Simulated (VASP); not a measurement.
# A slab model of Pb(111), part 2 of 3

Wanted: what it costs to take an electron out of Pb(111), held as cut.

VASP 6.6.1; PBE; plane waves and PAW (Pb).

So far. Step 2 (Potential and states of the slab): The vacuum level lies 3.76 eV above the Fermi level at the upper face; both faces agree, as the slab has next to no dipole.

## Step 3: The slab in a field, field -0.05

A field across the slab, with the atoms held, gives the electronic response: the dipole changes linearly with the field, and the energy has a linear term from the slab's own dipole and a quadratic one from its polarisability.

The input, INCAR:

```
SYSTEM = Pb
PREC = Normal
ENCUT = 300
EDIFF = 1E-06
NELM = 120
ISMEAR = -1
SIGMA = 0.1
LREAL = .FALSE.
ALGO = Fast
GGA = PE
NBANDS = 18
LORBIT = 11
LWAVE = .FALSE.
LCHARG = .FALSE.
KPAR = 2
IDIPOL = 3
LDIPOL = .TRUE.
DIPOL = 0.5 0.5 0.5
EFIELD = -0.05
LVHAR = .TRUE.
```

The input, POSCAR:

```
Pb
1.0
    3.5001785669      0.0000000000      0.0000000000
    1.7500892834      3.0312435567      0.0000000000
    0.0000000000      0.0000000000     32.2894191624
Pb
6
Direct
    0.3333333333      0.3333333333      0.2787290770
    0.6666666667      0.6666666667      0.3672374462
    0.0000000000      0.0000000000      0.4557458154
    0.3333333333      0.3333333333      0.5442541846
    0.6666666667      0.6666666667      0.6327625538
    0.0000000000      0.0000000000      0.7212709230
```

The input, KPOINTS:

```
Automatic mesh
0
Gamma
18 18 1
0 0 0
```

Potentials, in the order of the species: Pb (PBE family, release 64).

Run with:

```
$ mpirun -np 2 vasp_std
```

The log of the run:

```text
[banner, memory and clock lines left out]
running    2 mpi-ranks, on    1 nodes
 distrk:  each k-point on    1 cores,    2 groups
 distr:  one band on    1 cores,    1 groups

 POSCAR found type information on POSCAR Pb
 POSCAR found :  1 types and       6 ions
 LDA part: xc-table for (Slater+PW92), standard interpolation
 POSCAR, INCAR and KPOINTS ok, starting setup
 FFT: planning ... GRIDC
 FFT: planning ... GRID_SOFT
 FFT: planning ... GRID
 WAVECAR not read
 entering main loop
       N       E                     dE             d eps       ncg     rms          rms(c)
DAV:   1     0.107400404100E+03    0.10740E+03   -0.53660E+03  1332   0.613E+02
DAV:   2    -0.909529471605E+01   -0.11650E+03   -0.11207E+03  1960   0.120E+02
DAV:   3    -0.207356926326E+02   -0.11640E+02   -0.11493E+02  1606   0.462E+01
DAV:   4    -0.213179656093E+02   -0.58227E+00   -0.57426E+00  2178   0.102E+01
DAV:   5    -0.213283482822E+02   -0.10383E-01   -0.10192E-01  1938   0.139E+00    0.116E+01
RMM:   6    -0.303399654228E+02   -0.90116E+01   -0.13202E+01  1935   0.513E+00    0.117E+01
RMM:   7    -0.260654490826E+02    0.42745E+01   -0.50606E+00  1737   0.469E+00    0.941E+00
RMM:   8    -0.214671474925E+02    0.45983E+01   -0.15419E+00  1683   0.278E+00    0.281E+00
RMM:   9    -0.210937757829E+02    0.37337E+00   -0.24897E-01  1587   0.139E+00    0.115E+00
RMM:  10    -0.210951680884E+02   -0.13923E-02   -0.98650E-02  1957   0.669E-01    0.114E+00
RMM:  11    -0.210986465315E+02   -0.34784E-02   -0.16058E-02  1717   0.313E-01    0.912E-01
RMM:  12    -0.210887080153E+02    0.99385E-02   -0.50941E-03  1729   0.237E-01    0.532E-01
RMM:  13    -0.210808014808E+02    0.79065E-02   -0.83506E-03  1726   0.285E-01    0.208E-01
RMM:  14    -0.210801592588E+02    0.64222E-03   -0.17134E-03  1867   0.129E-01    0.137E-01
RMM:  15    -0.210800459380E+02    0.11332E-03   -0.44468E-04  1810   0.575E-02    0.818E-02
RMM:  16    -0.210794958170E+02    0.55012E-03   -0.10962E-03  1850   0.809E-02    0.671E-02
RMM:  17    -0.210795739910E+02   -0.78174E-04   -0.92370E-05  1750   0.324E-02    0.430E-02
RMM:  18    -0.210796361984E+02   -0.62207E-04   -0.11392E-04  1713   0.312E-02    0.215E-02
RMM:  19    -0.210796647811E+02   -0.28583E-04   -0.72404E-05  1694   0.227E-02    0.147E-02
RMM:  20    -0.210797254772E+02   -0.60696E-04   -0.11305E-05  1465   0.124E-02    0.641E-03
RMM:  21    -0.210797602580E+02   -0.34781E-04   -0.10538E-05  1479   0.843E-03    0.104E-02
RMM:  22    -0.210797780937E+02   -0.17836E-04   -0.20056E-06  1284   0.452E-03    0.434E-03
RMM:  23    -0.210797869284E+02   -0.88347E-05   -0.12009E-06  1164   0.279E-03    0.167E-03
RMM:  24    -0.210797939872E+02   -0.70588E-05   -0.11877E-06  1027   0.238E-03    0.130E-03
RMM:  25    -0.210797970457E+02   -0.30585E-05   -0.14486E-07   735   0.147E-03    0.142E-03
RMM:  26    -0.210798030086E+02   -0.59629E-05   -0.39020E-07   773   0.160E-03    0.287E-04
RMM:  27    -0.210798056662E+02   -0.26576E-05   -0.71961E-08   620   0.126E-03    0.569E-04
RMM:  28    -0.210798074897E+02   -0.18235E-05   -0.70806E-08   600   0.126E-03    0.179E-04
RMM:  29    -0.210798077298E+02   -0.24018E-06   -0.21838E-08   507   0.117E-03
|                                                                             |
|           W    W    AA    RRRRR   N    N  II  N    N   GGGG   !!!           |
|           W    W   A  A   R    R  NN   N  II  NN   N  G    G  !!!           |
|           W    W  A    A  R    R  N N  N  II  N N  N  G       !!!           |
|           W WW W  AAAAAA  RRRRR   N  N N  II  N  N N  G  GGG   !            |
|           WW  WW  A    A  R   R   N   NN  II  N   NN  G    G                |
|           W    W  A    A  R    R  N    N  II  N    N   GGGG   !!!           |
|                                                                             |
|     Your highest band is occupied at some k-points! Unless you are          |
|     performing a calculation for an insulator or semiconductor, without     |
|     unoccupied bands, you have included TOO FEW BANDS!! Please increase     |
|     the parameter NBANDS in file INCAR to ensure that the highest band      |
|     is unoccupied at all k-points. It is always recommended to include      |
|     a few unoccupied bands to accelerate the convergence of                 |
|     molecular-dynamics runs (even for insulators or semiconductors),        |
|     since the presence of unoccupied bands improves wavefunction            |
|     prediction and helps to suppress 'band-crossings'.                      |
|                                                                             |

   1 F= -.21079808E+02 E0= -.21022947E+02  d E =-.113721E+00
```

Elapsed: 29 s, on 2 MPI ranks of Intel Xeon 6975P-C (Granite Rapids), shared host; peak memory 0.43 GiB; 56 s of CPU time.

OUTCAR, selected parts (step 3):

```text
 Found     37 irreducible k-points:

   k-points           NKPTS =     37   k-points in BZ     NKDIM =     37   number of bands    NBANDS=     18

   NELECT =      24.0000    total number of electrons

 dipolmoment           0.000000      0.000000     -0.052453 electrons x Angstroem

 E-fermi :   0.9014

 k-point     1 :       0.0000    0.0000    0.0000
  band No.  band energies     occupation
    ...
      5      -8.3171      2.00000
      6      -7.5993      2.00000
      7      -2.8803      2.00000
      8      -1.6862      2.00000
      9      -0.0734      1.99988
     10       1.7566      0.00039
     11       3.4693      0.00000
     12       4.3428      0.00000
     13       4.6503      0.00000
     14       5.5358      0.00000
    ...

 k-point     2 :       0.0556   -0.0000    0.0000
  band No.  band energies     occupation
    ...
      5      -8.2690      2.00000
      6      -7.5546      2.00000
      7      -2.8214      2.00000
      8      -1.6330      2.00000
      9      -0.0284      1.99982
     10       1.7914      0.00027
     11       3.5002      0.00000
     12       4.3843      0.00000
     13       4.6917      0.00000
     14       5.5654      0.00000
    ...

  Total        1.1349347      1.1349347      1.2845158     -0.0000000     -0.0000000      0.0000000
  in kB        5.3077468      5.3077468      6.0072922     -0.0000000     -0.0000000      0.0000000
  external PRESSURE =       5.5409286 kB  Pullay stress =       0.0000000 kB

 POSITION                                       TOTAL-FORCE (eV/Angst)
 -----------------------------------------------------------------------------------
      1.75009      1.01041      9.00000         0.000000      0.000000      0.048775
      3.50018      2.02083     11.85788         0.000000      0.000000     -0.236004
      0.00000      0.00000     14.71577        -0.000000     -0.000000      0.019444
      1.75009      1.01041     17.57365         0.000000     -0.000000     -0.019235
      3.50018      2.02083     20.43154        -0.000000     -0.000000      0.235309
      0.00000      0.00000     23.28942         0.000000      0.000000     -0.048289
 -----------------------------------------------------------------------------------
    total drift:                                0.000000      0.000000      0.000071

  FREE ENERGIE OF THE ION-ELECTRON SYSTEM (eV)
  ---------------------------------------------------
  free  energy   TOTEN  =       -21.0798077298 eV

  energy  without entropy=      -20.9660864207  energy(sigma->0) =      -21.02294708

 vacuum level on the upper side and lower side of the slab         5.001         4.328

 total charge
# of ion       s       p       d       tot
------------------------------------------
    1        1.729   1.274   0.053   3.056
    2        1.743   1.327   0.074   3.143
    3        1.738   1.330   0.073   3.142
    4        1.738   1.330   0.073   3.142
    5        1.743   1.327   0.074   3.144
    6        1.729   1.272   0.053   3.054
--------------------------------------------------
tot         10.420   7.860   0.401  18.681

[... 8 parts as in an earlier step ...]

[... 5 further parts left out ...]
```

This step gave:

* electronic cycles: 29
* Fermi energy: 0.9014 eV
* dipole moment: 0, 0, -0.05245 e·Å

The planar average of the electrostatic potential oscillates, so the rows of the table below give means over windows of 2.88 Å about each position, cut where the curve ends. Its maxima inside the range that stand out by 2 % of the span (Å: eV): 10.4: 1.34, 13.3: 1.29, 16.1: 1.32, 19.0: 1.29, 21.9: 1.34. Its minima: 9.0: -10.5, 11.9: -10.6, 14.8: -10.6, 17.5: -10.6, 20.4: -10.6, 23.3: -10.6.

Zero at the Fermi level. Table of planar average of the electrostatic potential by height; means over each step:

```csv
height (Å),planar average of the electrostatic potential (eV)
1.44,3.50
4.32,3.62
7.20,1.05
10.08,-4.99
12.96,-5.04
15.84,-5.06
18.72,-5.05
21.60,-5.01
24.48,-1.84
27.36,3.86
30.24,4.02
```

Force by atom:

```csv
atom,x (eV/Å),y (eV/Å),z (eV/Å),size
Pb1,0.000,0.000,0.049,0.049
Pb2,0.000,0.000,-0.236,0.236
Pb3,0.000,0.000,0.019,0.019
Pb4,0.000,0.000,-0.019,0.019
Pb5,0.000,0.000,0.235,0.235
Pb6,0.000,0.000,-0.048,0.048
```

The program warns that the highest band is occupied in this run, so too few bands may distort its numbers.

VASP counts the dipole in electrons times Å, so a positive number points the physical dipole along −c. A positive EFIELD is likewise a physical field along −c.

Energy at zero smearing: -21.02295 eV.

## Step 4: The slab in a field, field 0.05

Edit INCAR of step 3 so:

```diff
@@ -18,3 +18,3 @@
 DIPOL = 0.5 0.5 0.5
-EFIELD = -0.05
+EFIELD = 0.05
 LVHAR = .TRUE.
```

POSCAR is that of step 3.

KPOINTS is that of step 3.

Run with:

```
$ mpirun -np 2 vasp_std
```

The log of the run:

```text
[... set-up lines as in an earlier step ...]
 entering main loop
       N       E                     dE             d eps       ncg     rms          rms(c)
DAV:   1     0.107398712753E+03    0.10740E+03   -0.53659E+03  1332   0.613E+02
DAV:   2    -0.921554055438E+01   -0.11661E+03   -0.11229E+03  1966   0.120E+02
DAV:   3    -0.207463959522E+02   -0.11531E+02   -0.11372E+02  1566   0.461E+01
DAV:   4    -0.213210135277E+02   -0.57462E+00   -0.57131E+00  2212   0.103E+01
DAV:   5    -0.213285131723E+02   -0.74996E-02   -0.74953E-02  1970   0.133E+00    0.116E+01
RMM:   6    -0.302869437392E+02   -0.89584E+01   -0.13166E+01  1941   0.515E+00    0.117E+01
RMM:   7    -0.259988932089E+02    0.42881E+01   -0.49734E+00  1731   0.465E+00    0.936E+00
RMM:   8    -0.214911819614E+02    0.45077E+01   -0.14950E+00  1675   0.277E+00    0.287E+00
RMM:   9    -0.210935217566E+02    0.39766E+00   -0.24266E-01  1580   0.139E+00    0.113E+00
RMM:  10    -0.210951186018E+02   -0.15968E-02   -0.96652E-02  1946   0.668E-01    0.113E+00
RMM:  11    -0.211001088740E+02   -0.49903E-02   -0.18515E-02  1718   0.326E-01    0.896E-01
RMM:  12    -0.210881767992E+02    0.11932E-01   -0.53820E-03  1711   0.257E-01    0.476E-01
RMM:  13    -0.210807635983E+02    0.74132E-02   -0.72132E-03  1730   0.263E-01    0.195E-01
RMM:  14    -0.210801196807E+02    0.64392E-03   -0.17646E-03  1886   0.124E-01    0.137E-01
RMM:  15    -0.210802250627E+02   -0.10538E-03   -0.33714E-04  1831   0.508E-02    0.940E-02
RMM:  16    -0.210794907108E+02    0.73435E-03   -0.13184E-03  1896   0.883E-02    0.670E-02
RMM:  17    -0.210795910926E+02   -0.10038E-03   -0.78645E-05  1719   0.316E-02    0.547E-02
RMM:  18    -0.210796505166E+02   -0.59424E-04   -0.12349E-04  1730   0.335E-02    0.214E-02
RMM:  19    -0.210796664259E+02   -0.15909E-04   -0.93869E-05  1729   0.266E-02    0.133E-02
RMM:  20    -0.210797146846E+02   -0.48259E-04   -0.10077E-05  1500   0.121E-02    0.653E-03
RMM:  21    -0.210797573206E+02   -0.42636E-04   -0.79309E-06  1446   0.798E-03    0.912E-03
RMM:  22    -0.210797770212E+02   -0.19701E-04   -0.23347E-06  1303   0.473E-03    0.412E-03
RMM:  23    -0.210797885651E+02   -0.11544E-04   -0.19093E-06  1264   0.328E-03    0.249E-03
RMM:  24    -0.210797937688E+02   -0.52037E-05   -0.79697E-07   956   0.208E-03    0.137E-03
RMM:  25    -0.210797977359E+02   -0.39671E-05   -0.18735E-07   748   0.148E-03    0.114E-03
RMM:  26    -0.210798033394E+02   -0.56035E-05   -0.22165E-07   789   0.156E-03    0.574E-04
RMM:  27    -0.210798063535E+02   -0.30141E-05   -0.68714E-08   614   0.128E-03    0.831E-04
RMM:  28    -0.210798074841E+02   -0.11306E-05   -0.54620E-08   592   0.120E-03    0.147E-04
RMM:  29    -0.210798077369E+02   -0.25285E-06   -0.72929E-09   500   0.113E-03
 [... a notice as in an earlier step ...]

   1 F= -.21079808E+02 E0= -.21022947E+02  d E =-.113721E+00
```

Elapsed: 34 s, on 2 MPI ranks; peak memory 0.42 GiB; 65 s of CPU time.

OUTCAR, selected parts (step 4):

```text
 Found     37 irreducible k-points:

   NELECT =      24.0000    total number of electrons

 dipolmoment           0.000000      0.000000      0.052449 electrons x Angstroem

 E-fermi :   0.9014

 k-point     1 :       0.0000    0.0000    0.0000
  band No.  band energies     occupation
    ...
      5      -8.3171      2.00000
      6      -7.5993      2.00000
      7      -2.8803      2.00000
      8      -1.6862      2.00000
      9      -0.0734      1.99988
     10       1.7566      0.00039
     11       3.4693      0.00000
     12       4.3430      0.00000
     13       4.6503      0.00000
     14       5.5362      0.00000
    ...

 k-point     2 :       0.0556   -0.0000    0.0000
  band No.  band energies     occupation
    ...
      5      -8.2690      2.00000
      6      -7.5546      2.00000
      7      -2.8214      2.00000
      8      -1.6330      2.00000
      9      -0.0284      1.99982
     10       1.7913      0.00027
     11       3.5002      0.00000
     12       4.3845      0.00000
     13       4.6917      0.00000
     14       5.5659      0.00000
    ...

  Total        1.1349636      1.1349636      1.2845391     -0.0000000      0.0000000      0.0000000
  in kB        5.3078820      5.3078820      6.0074013     -0.0000000      0.0000000      0.0000000
  external PRESSURE =       5.5410551 kB  Pullay stress =       0.0000000 kB

 POSITION                                       TOTAL-FORCE (eV/Angst)
 -----------------------------------------------------------------------------------
      1.75009      1.01041      9.00000        -0.000000     -0.000000      0.048278
      3.50018      2.02083     11.85788        -0.000000     -0.000000     -0.235314
      0.00000      0.00000     14.71577         0.000000     -0.000000      0.019255
      1.75009      1.01041     17.57365         0.000000     -0.000000     -0.019424
      3.50018      2.02083     20.43154         0.000000      0.000000      0.236010
      0.00000      0.00000     23.28942         0.000000     -0.000000     -0.048805
 -----------------------------------------------------------------------------------
    total drift:                               -0.000000     -0.000000     -0.000112

  FREE ENERGIE OF THE ION-ELECTRON SYSTEM (eV)
  ---------------------------------------------------
  free  energy   TOTEN  =       -21.0798077369 eV

  energy  without entropy=      -20.9660864255  energy(sigma->0) =      -21.02294708

 vacuum level on the upper side and lower side of the slab         4.327         5.001

 total charge
# of ion       s       p       d       tot
------------------------------------------
    1        1.729   1.272   0.053   3.054
    2        1.743   1.327   0.074   3.144
    3        1.738   1.330   0.073   3.142
    4        1.738   1.330   0.073   3.142
    5        1.743   1.327   0.074   3.143
    6        1.729   1.274   0.053   3.056
--------------------------------------------------
tot         10.420   7.860   0.401  18.681

[... 10 parts as in an earlier step ...]

[... 4 further parts left out ...]
```

This step gave:

- dipole moment: 0, 0, 0.05245 e·Å

## Rerun: too few bands

The log of the run in a field in step 4 has this warning:

```text
 -----------------------------------------------------------------------------
|                                                                             |
|           W    W    AA    RRRRR   N    N  II  N    N   GGGG   !!!           |
|           W    W   A  A   R    R  NN   N  II  NN   N  G    G  !!!           |
|           W    W  A    A  R    R  N N  N  II  N N  N  G       !!!           |
|           W WW W  AAAAAA  RRRRR   N  N N  II  N  N N  G  GGG   !            |
|           WW  WW  A    A  R   R   N   NN  II  N   NN  G    G                |
|           W    W  A    A  R    R  N    N  II  N    N   GGGG   !!!           |
|                                                                             |
|     Your highest band is occupied at some k-points! Unless you are          |
|     performing a calculation for an insulator or semiconductor, without     |
|     unoccupied bands, you have included TOO FEW BANDS!! Please increase     |
|     the parameter NBANDS in file INCAR to ensure that the highest band      |
|     is unoccupied at all k-points. It is always recommended to include      |
|     a few unoccupied bands to accelerate the convergence of                 |
|     molecular-dynamics runs (even for insulators or semiconductors),        |
|     since the presence of unoccupied bands improves wavefunction            |
|     prediction and helps to suppress 'band-crossings'.                      |
|                                                                             |
 -----------------------------------------------------------------------------
```

With 18 bands, the top one holds electrons at some k points. With no empty band above it, the run can't tell whether further states should hold some too. If they should, the Fermi level and all that follows from it are off.

The rerun has more bands. Changes to INCAR:

```diff
-NBANDS = 18
+NBANDS = 40
```

Started by `mpirun -np 2 vasp_std`, it ends with:

```text
RMM:  25    -0.210798023100E+02   -0.33148E-05   -0.16896E-08  3044   0.341E-04    0.605E-04
RMM:  26    -0.210798069741E+02   -0.46640E-05   -0.44330E-08  3217   0.423E-04    0.278E-04
RMM:  27    -0.210798076981E+02   -0.72401E-06   -0.32977E-09  2955   0.337E-04
   1 F= -.21079808E+02 E0= -.21022946E+02  d E =-.113723E+00
```

The runs side by side:

| run | bands | energy (eV) | Fermi energy (eV) | largest force (eV/Å) | wall time |
| --- | --- | --- | --- | --- | --- |
| first run | 18 | -21.0229 | 0.901 | 0.236 | 34 s |
| the same again | 18 | -21.0229 | 0.901 | 0.236 | 44 s |
| test | 32 | -21.0229 | 0.901 | 0.236 | 70 s |
| rerun | 40 | -21.0229 | 0.901 | 0.236 | 90 s |

The last step of the series changes these results by at most 0.0001 eV and 0.001 eV/Å, which is about how well the rerun is converged in this setting. The warning on the bands is gone from the rerun's log. The first run was on 2 MPI ranks of Intel Xeon 6975P-C (Granite Rapids), shared host. The new runs used another build of VASP 6.6.1, on 2 MPI ranks of AMD EPYC (Zen 4) in a virtual machine, shared host.

Other runs of this study shared this setting, and were rerun too:

| run | quantity | first | rerun | wall time, on various hosts |
| --- | --- | --- | --- | --- |
| PBE run in a field, EFIELD -0.05 (step 3) | energy (eV) | -21.0229 | -21.0229 | 29 s (2 ranks) → 93 s (2 ranks) |
|  | Fermi energy (eV) | 0.901 | 0.901 |  |

The tabulated results hardly change.

[end of part 2 of 3]

[Lines on the potential files, build, host, timing and source positions are cut from VASP's logs without a mark.]

[Logs are printed without paths, hosts, clocks, repeated set-up lines and the standing remarks that a program may print on its own settings, such as how far it seeks lower states.]

[Hosts, paths, dates, database ids (printed as entryN), source tags and the programs' standing remarks are cut or masked in the printed files.]

[Runs that stopped without an error message from VASP are left out.]

[In band tables of VASP the shares of atoms and orbitals are scaled to a sum of 1 inside the atoms' spheres.]
